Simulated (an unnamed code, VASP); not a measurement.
# C: VASP beside the unnamed code

One calculation is typed for both programs; each brings its own data sets. How far apart do they land? The cell is taken from a series of runs on this material, whose earlier steps may have relaxed, scaled, displaced or heated it; both programs get it as it stands.

Method: plane waves, with VASP 6.6.1 beside it; PBEsol, in the unnamed code.

## 1. The starting structure

The cell holds 2 atoms: 2 C. Its edges and angles: a = 2.459 Å, b = 2.459 Å, c = 23.800 Å, α = 90.0°, β = 90.0°, γ = 120.0°. Vacuum lies along c.

Structure file:

```
C
1.0
     2.45883    0.00000    0.00000
    -1.22942    2.12941    0.00000
     0.00000    0.00000   23.80000
C
2
Direct
  0.33333 0.66667 0.42017
  0.66667 0.33333 0.42017
```

## 2. VASP: zone-centre phonons, PBEsol

Second derivatives magnify differences that forces hide, and they need a tight electronic threshold.

Lines of VASP's logs that name or quote its potential files are left out.

INCAR reads:

```
SYSTEM = C
PREC = Accurate
ENCUT = 600
EDIFF = 1E-08
NELM = 120
ISMEAR = 1
SIGMA = 0.15
LREAL = .FALSE.
ALGO = Normal
GGA = PS
NBANDS = 10
LORBIT = 11
LWAVE = .FALSE.
LCHARG = .FALSE.
ISIF = 2
LDIPOL = .TRUE.
IDIPOL = 3
DIPOL = 0.5 0.5 0.42
LVHAR = .TRUE.
IBRION = 8
LASPH = .TRUE.
GGA_COMPAT = .FALSE.
NELMDL = -8
KPAR = 2
```

POSCAR reads:

```
C
1.0
    2.4588317752      0.0000000000      0.0000000000
   -1.2294158876      2.1294107810      0.0000000000
    0.0000000000      0.0000000000     23.8000000000
C
2
Direct
    0.3333333332      0.6666666668      0.4201680672
    0.6666666666      0.3333333334      0.4201680672
```

KPOINTS reads:

```
Automatic mesh
0
Gamma
21 21 1
0 0 0
```

Potentials, in the order of the species: C (PBE family, release 64).

On the command line:

```
$ mpirun -np 2 vasp_std
```

Numbers of over 12 decimals in the logs are rounded to 6 here.

Output:

```text
[banner, memory and clock lines left out]
running    2 mpi-ranks, on    1 nodes
 distrk:  each k-point on    1 cores,    2 groups
 distr:  one band on    1 cores,    1 groups

 POSCAR found type information on POSCAR C
 POSCAR found :  1 types and       2 ions
|                                                                             |
|               ----> ADVICE to this user running VASP <----                  |
|                                                                             |
|     You enforced a specific xc type in the INCAR file but a different       |
|     [... a line on the potential file left out ...]
|     I HOPE YOU KNOW WHAT YOU ARE DOING!                                     |
|                                                                             |

 LDA part: xc-table for (Slater+PW92), standard interpolation
 POSCAR, INCAR and KPOINTS ok, starting setup
 FFT: planning ... GRIDC
 FFT: planning ... GRID_SOFT
 FFT: planning ... GRID
 WAVECAR not read
 entering main loop
       N       E                     dE             d eps       ncg     rms          rms(c)
DAV:   1     0.650811901147E+02    0.65081E+02   -0.32717E+03   960   0.625E+02
DAV:   2    -0.141056852720E+02   -0.79187E+02   -0.65932E+02  1396   0.119E+02
DAV:   3    -0.205167931322E+02   -0.64111E+01   -0.63966E+01  1388   0.492E+01
DAV:   4    -0.205745756954E+02   -0.57783E-01   -0.57763E-01  1468   0.504E+00
DAV:   5    -0.205750419776E+02   -0.46628E-03   -0.46572E-03  1420   0.364E-01
DAV:   6    -0.205750472105E+02   -0.52328E-05   -0.52328E-05  1460   0.234E-02
DAV:   7    -0.205750475368E+02   -0.32631E-06   -0.32576E-06  1532   0.302E-03
DAV:   8    -0.205750475367E+02    0.47521E-10   -0.22361E-09  1486   0.101E-04    0.640E+00
DAV:   9    -0.196463246250E+02    0.92872E+00   -0.84910E-01  1112   0.546E+00    0.372E+00
DAV:  10    -0.192928364048E+02    0.35349E+00   -0.11514E+00  1280   0.628E+00    0.893E-01
DAV:  11    -0.192885634316E+02    0.42730E-02   -0.25200E-02  1272   0.105E+00    0.114E-01
DAV:  12    -0.192876568078E+02    0.90662E-03   -0.82069E-04  1350   0.169E-01    0.814E-02
DAV:  13    -0.192855173111E+02    0.21395E-02   -0.44517E-03  1222   0.273E-01    0.703E-02
DAV:  14    -0.192859400250E+02   -0.42271E-03   -0.73841E-05  1218   0.575E-02    0.456E-02
DAV:  15    -0.192863744242E+02   -0.43440E-03   -0.21861E-04  1148   0.689E-02    0.303E-02
DAV:  16    -0.192867877221E+02   -0.41330E-03   -0.33339E-05  1230   0.288E-02    0.839E-03
DAV:  17    -0.192872562919E+02   -0.46857E-03   -0.55111E-05  1150   0.284E-02    0.807E-03
DAV:  18    -0.192874139990E+02   -0.15771E-03   -0.12884E-05  1154   0.118E-02    0.330E-03
DAV:  19    -0.192874239688E+02   -0.99697E-05   -0.21923E-07  1266   0.248E-03    0.215E-03
DAV:  20    -0.192874371344E+02   -0.13166E-04   -0.22103E-07  1080   0.211E-03    0.372E-04
DAV:  21    -0.192874386067E+02   -0.14723E-05   -0.86073E-09  1220   0.405E-04    0.124E-04
DAV:  22    -0.192874393582E+02   -0.75145E-06   -0.84188E-09  1050   0.314E-04    0.446E-05
DAV:  23    -0.192874394477E+02   -0.89568E-07   -0.62686E-10  1190   0.923E-05    0.190E-05
DAV:  24    -0.192874394577E+02   -0.99477E-08   -0.69888E-11  1072   0.461E-05
   1 F= -.19287439E+02 E0= -.19287312E+02  d E =-.383802E-03
 Linear response reoptimize wavefunctions to high precision
DAV:   1    -0.192874394610E+02   -0.33266E-08   -0.66944E-12  1008   0.255E-05
DAV:   2    -0.192874394610E+02   -0.93223E-11    0.31855E-12  1560   0.169E-06
 Linear response DOF=           2
 Linear response progress:
  Degree of freedom:   1/  2
       N       E                     dE             d eps       ncg     rms          rms(c)
RMM:   1    -0.127033262291E+00   -0.12703E+00    0.10813E-02  9589   0.224E+00
RMM:   2    -0.117707362303E+00    0.93259E-02   -0.42786E-03  8448   0.473E-01    0.238E-01
RMM:   3    -0.117739696381E+00   -0.32334E-04   -0.76751E-04  6584   0.199E-01    0.129E-01
RMM:   4    -0.118853667037E+00   -0.11140E-02   -0.83527E-04  6576   0.196E-01    0.140E-02
RMM:   5    -0.118761957791E+00    0.91709E-04   -0.25865E-05  7192   0.318E-02    0.233E-03
RMM:   6    -0.118767673984E+00   -0.57162E-05   -0.12074E-06  7577   0.533E-03    0.755E-04
RMM:   7    -0.118759112074E+00    0.85619E-05    0.34819E-08  8277   0.174E-03    0.225E-04
RMM:   8    -0.118760884752E+00   -0.17727E-05    0.13734E-07  8747   0.582E-04    0.479E-05
RMM:   9    -0.118760470750E+00    0.41400E-06    0.41762E-07  9334   0.210E-04    0.774E-06
RMM:  10    -0.118760594223E+00   -0.12347E-06    0.50043E-08  9574   0.849E-05    0.780E-06
RMM:  11    -0.118760519503E+00    0.74720E-07    0.80659E-08  9646   0.597E-05    0.128E-06
RMM:  12    -0.118760532921E+00   -0.13419E-07    0.33437E-08  9436   0.479E-05    0.149E-07
RMM:  13    -0.118760533853E+00   -0.93133E-09    0.51157E-08  9843   0.456E-05    0.174E-07
 first order change of Fermi-energy   0.77853E-06
 force on displaced ion       1 direction 1 : -51.747  -0.001   0.000
 Linear response progress:
  Degree of freedom:   2/  2
       N       E                     dE             d eps       ncg     rms          rms(c)
RMM:   1    -0.141026241465E+00   -0.14103E+00    0.12192E-02  2188   0.174E+00
RMM:   2    -0.140799147067E+00    0.22709E-03   -0.14828E-03  1867   0.254E-01    0.171E-01
RMM:   3    -0.140599193856E+00    0.19995E-03   -0.95726E-05  1615   0.725E-02    0.989E-02
RMM:   4    -0.140793187893E+00   -0.19399E-03   -0.14470E-04  1973   0.808E-02    0.859E-03
RMM:   5    -0.140849985276E+00   -0.56797E-04   -0.17524E-05  1849   0.214E-02    0.474E-03
RMM:   6    -0.140974867389E+00   -0.12488E-03   -0.61153E-06  1898   0.112E-02    0.258E-03
RMM:   7    -0.141092094405E+00   -0.11723E-03   -0.62860E-06  2034   0.894E-03    0.146E-03
RMM:   8    -0.141123874219E+00   -0.31780E-04   -0.21456E-06  2131   0.490E-03    0.654E-04
RMM:   9    -0.141125022839E+00   -0.11486E-05   -0.14830E-06  2109   0.342E-03    0.257E-04
RMM:  10    -0.141116024783E+00    0.89981E-05   -0.13575E-07  2191   0.120E-03    0.173E-04
RMM:  11    -0.141109510762E+00    0.65140E-05   -0.59903E-08  2171   0.890E-04    0.614E-05
RMM:  12    -0.141107116239E+00    0.23945E-05   -0.48703E-09  2196   0.270E-04    0.310E-05
RMM:  13    -0.141105497147E+00    0.16191E-05   -0.43985E-09  2179   0.227E-04    0.955E-06
RMM:  14    -0.141105333580E+00    0.16357E-06   -0.85518E-09  2111   0.106E-04    0.721E-06
RMM:  15    -0.141105426710E+00   -0.93131E-07   -0.43875E-08  2111   0.942E-05    0.280E-06
RMM:  16    -0.141105961058E+00   -0.53435E-06   -0.84581E-08  2125   0.798E-05    0.182E-06
RMM:  17    -0.141106128973E+00   -0.16791E-06   -0.41533E-08  2121   0.524E-05    0.127E-06
RMM:  18    -0.141106301672E+00   -0.17270E-06   -0.14916E-08  2000   0.567E-05    0.261E-07
RMM:  19    -0.141106311021E+00   -0.93491E-08   -0.18414E-09  2051   0.469E-05    0.104E-07
 first order change of Fermi-energy   0.11322E+00
 force on displaced ion       1 direction 3 :   0.000  -0.000 -16.920
 Linear response finished
```

Parts of OUTCAR (step 2):

```text
ion  position               nearest neighbor table
   1  0.333  0.667  0.420-   2 1.42   2 1.42   2 1.42
   2  0.667  0.333  0.420-   1 1.42   1 1.42   1 1.42

  LATTYP: Found a hexagonal cell.
 ALAT       =     2.4588317752
 C/A-ratio  =     9.6793933770

 Subroutine GETGRP returns: Found 24 space group operations
 (whereof 12 operations were pure point group operations)

The static configuration has the point symmetry C_6v.
 The point group associated with its full space group is D_6h.

 Found     48 irreducible k-points:

   k-points           NKPTS =     48   k-points in BZ     NKDIM =     48   number of bands    NBANDS=     10

   dimension x,y,z NGX =    20 NGY =   20 NGZ =  192
   dimension x,y,z NGXF=    40 NGYF=   40 NGZF=  384

   ENCUT  =  600.0 eV  44.10 Ry    6.64 a.u.   4.91  4.91 47.53*2*pi/ulx,y,z

   NELECT =       8.0000    total number of electrons

 k-points in reciprocal lattice and weights: Automatic mesh
   0.00000000  0.00000000  0.00000000       0.002
   0.04761905  0.00000000  0.00000000       0.014
   0.09523810  0.00000000  0.00000000       0.014
   0.14285714  0.00000000  0.00000000       0.014
   0.19047619  0.00000000  0.00000000       0.014
   0.23809524  0.00000000  0.00000000       0.014
   0.28571429  0.00000000  0.00000000       0.014
   0.33333333  0.00000000  0.00000000       0.014
   0.38095238  0.00000000  0.00000000       0.014
[...]
0.33333333  0.28571429  0.00000000       0.027
   0.33333333  0.33333333  0.00000000       0.005

 dipolmoment           0.000000      0.000000      0.000000 electrons x Angstroem

 average (electrostatic) potential at core
       1 -58.5195       2 -58.5195

  Total        0.0584013      0.0584013     -0.0358365      0.0000000     -0.0000000      0.0000000
  in kB        0.7508750      0.7508750     -0.4607556      0.0000000     -0.0000000      0.0000000
  external PRESSURE =       0.3469981 kB  Pullay stress =       0.0000000 kB

  energy-cutoff  :      600.00
  volume of cell :      124.61
      direct lattice vectors                 reciprocal lattice vectors
     2.458831775  0.000000000  0.000000000     0.406697201  0.234806738  0.000000000
    -1.229415888  2.129410781  0.000000000     0.000000000  0.469613477  0.000000000
     0.000000000  0.000000000 23.800000000     0.000000000  0.000000000  0.042016807

 POSITION                                       TOTAL-FORCE (eV/Angst)
 -----------------------------------------------------------------------------------
     -0.00000      1.41961     10.00000        -0.000000      0.000000      0.000000
      1.22942      0.70980     10.00000         0.000000     -0.000000      0.000000
 -----------------------------------------------------------------------------------
    total drift:                                0.000000     -0.000000      0.000003

 Eigenvectors and eigenvalues of the dynamical matrix
 ----------------------------------------------------

   1 f  =   45.889945 THz   288.335026 2PiTHz 1530.723789 cm-1   189.785476 meV
             X         Y         Z           dx          dy          dz
     -0.000000  1.419607 10.000000    -0.000000    0.707107    0.000000
      1.229416  0.709804 10.000000    -0.000000   -0.707107    0.000000

   2 f  =   45.889945 THz   288.335026 2PiTHz 1530.723789 cm-1   189.785476 meV
             X         Y         Z           dx          dy          dz
     -0.000000  1.419607 10.000000     0.707107    0.000000   -0.000000
      1.229416  0.709804 10.000000    -0.707107   -0.000000    0.000000

   3 f  =   26.241102 THz   164.877709 2PiTHz  875.308958 cm-1   108.524431 meV
             X         Y         Z           dx          dy          dz
     -0.000000  1.419607 10.000000    -0.000000    0.000000   -0.707107
      1.229416  0.709804 10.000000     0.000000    0.000000    0.707107

   4 f  =    0.000000 THz     0.000000 2PiTHz    0.000000 cm-1     0.000000 meV
             X         Y         Z           dx          dy          dz
     -0.000000  1.419607 10.000000    -0.000000    0.707107    0.000000
      1.229416  0.709804 10.000000    -0.000000    0.707107    0.000000

   5 f  =    0.000000 THz     0.000000 2PiTHz    0.000000 cm-1     0.000000 meV
             X         Y         Z           dx          dy          dz
     -0.000000  1.419607 10.000000     0.000000    0.000000    0.707107
      1.229416  0.709804 10.000000    -0.000000    0.000000    0.707107

   6 f/i=    0.000000 THz     0.000000 2PiTHz    0.000000 cm-1     0.000000 meV
             X         Y         Z           dx          dy          dz
     -0.000000  1.419607 10.000000    -0.707107   -0.000000    0.000000
      1.229416  0.709804 10.000000    -0.707107    0.000000    0.000000

 ELASTIC MODULI CONTR FROM IONIC RELAXATION (kBar)
 Direction    XX          YY          ZZ          XY          YZ          ZX
 --------------------------------------------------------------------------------
 XX         -20.7247     20.7247     -0.0000     -0.0000      0.0000     -0.0000
 YY          20.7247    -20.7247      0.0000      0.0000      0.0000      0.0000
 ZZ          -0.0000      0.0000     -0.0000      0.0000      0.0000      0.0000
 XY          -0.0000      0.0000      0.0000    -20.7247      0.0000      0.0000
 YZ           0.0000      0.0000      0.0000      0.0000      0.0000      0.0000
 ZX          -0.0000      0.0000      0.0000      0.0000      0.0000     -0.0000
 --------------------------------------------------------------------------------

 vacuum level on the upper side and lower side of the slab         1.271         1.271
```

Energies printed during the response cycles are not total energies of the cell. The PAW data sets were made with PBE, which is usual practice but a small mismatch for other functionals.

## Rerun: the dipole correction in a response run

The input of VASP's phonon run in step 2 combines linear response (IBRION = 8) with the dipole correction (LDIPOL). VASP doesn't warn of that, but in this version the combination can spoil the modes that move atoms along the normal.

The rerun leaves the dipole correction out. Changes to INCAR:

```diff
-LDIPOL = .TRUE.
-IDIPOL = 3
-DIPOL = 0.5 0.5 0.42
-LVHAR = .TRUE.
```

The runs side by side:

| run | LDIPOL |
| --- | --- |
| first run | on |
| rerun | off |
| finite displacements | on |

The modes in cm⁻¹, with imaginary ones negative and each column sorted, so that a row need not be the same vibration throughout:

| no. | first run | rerun | finite displacements |
| --- | --- | --- | --- |
| 1 | 0.0 | 0.0 | 0.0 |
| 2 | 0.0 | 0.0 | 0.0 |
| 3 | 0.0 | 0.0 | 0.0 |
| 4 | 875.3 | 875.3 | 875.3 |
| 5 | 1530.7 | 1530.7 | 1542.6 |
| 6 | 1530.7 | 1530.7 | 1542.6 |

Finite displacements (IBRION = 6) are an independent check, and do work with the dipole correction. Row by row, the rerun and that check differ by at most 11.9 cm⁻¹. The first run was on 2 MPI ranks of Intel Xeon 6975P-C (Granite Rapids), shared host. The new runs used another build of VASP 6.6.1, on 2 MPI ranks of AMD EPYC (Zen 3) in a virtual machine, shared host.

Row by row, the first run and the rerun differ by at most 0.1 cm⁻¹. The other numbers above are still those of the first settings.

(Continued in part 2 of 2.)

[Lines on the potential files, build, host, timing and source positions are cut from VASP's logs without a mark.]

[Logs are printed without paths, hosts, clocks, repeated set-up lines and the standing remarks that a program may print on its own settings, such as how far it seeks lower states.]

[Hosts, paths, dates, database ids (printed as entryN), source tags and the programs' standing remarks are cut or masked in the printed files.]

[VASP runs that did not converge can be left out without a line of their own.]
